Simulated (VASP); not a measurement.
Here is a VASP 6.6.1 calculation.

INCAR

```
PREC     = Accurate       # precision mode
ENCUT    = 520            # plane-wave cutoff, eV
EDIFF    = 1E-8           # SCF threshold, eV
ISMEAR   = 0              # smearing method
SIGMA    = 0.01           # smearing width, eV
LREAL    = F              # projectors in reciprocal space
LASPH    = T              # aspherical terms in the spheres
NELM     = 100            # most SCF steps
ALGO     = Normal         # electronic algorithm
ISIF     = 2              # what is computed and relaxed
LWAVE    = F              # write WAVECAR
LCHARG   = F              # write CHGCAR
METAGGA  = R2SCAN         # meta-GGA
LMIXTAU  = T            
LCALCEPS = T
```

KPOINTS

```
Automatic mesh
0
Gamma
  6 6 6
```

POSCAR

```
Si
1.0
    0.0258862294      2.7207839361      2.7207839361
    2.7207839361      0.0258862294      2.7207839361
    2.7207839361      2.7207839361      0.0258862294
Si
2
Direct
    0.0006120971      0.0006120971      0.0006120971
    0.2493879029      0.2493879029      0.2493879029
```

Potentials or basis: VASP PAW PBE potentials, release 64 (Si).

Run with:

```sh
$ cat potpaw_PBE.64/Si/POTCAR > POTCAR
$ mpirun -np 1 vasp_std > vasp.out
```

(1) What does it give for the electronic dielectric tensor (diagonal)?

(2) Estimate the Born charges (mean of the diagonal).

(3) What does it give for the band gap on the k mesh?

Answers

(1) 11.19.

(2) Si +0.00 e.

(3) 0.78 eV (least direct gap 2.58 eV).

Caveat: the cell differs from its parent crystal (epitaxial 111 strain -1.0%).

Time and hardware: the VASP run behind this (2 atoms in its input) needed 32 min on one MPI rank of Intel Xeon 8259CL. The host was shared with other jobs.

Refining the calculation:

The output of the VASP run above holds a warning:

```
One or more components of EFIELD_PEAD are too large for comfort. In
all probability, you are too near to the onset of Zener tunneling.
Possible SOLUTIONS:
) Choose a smaller electric field.
) Use a less dense grid of k-points.
```

The finite field is too strong for this gap and k mesh. Near the onset of Zener tunnelling the polarised state is no longer stable, and the response needn't be linear. A weaker field also needs a tight EDIFF, as the signal shrinks with it.

So the calculation was run again with this line in the INCAR, and nothing else changed:

```
EFIELD_PEAD = 0.002 0.002 0.002
```

The warning no longer appears.

|  | first run | second run |
| --- | --- | --- |
| electronic dielectric constant, mean of the diagonal | 11.19 | 11.26 |

Here the values hardly move, which could only be known by checking.

Both runs used VASP 6.6.1, the later one in a build with local bug fixes. The second took 297 s on one core of an Intel Xeon 6975P-C, on a shared host.
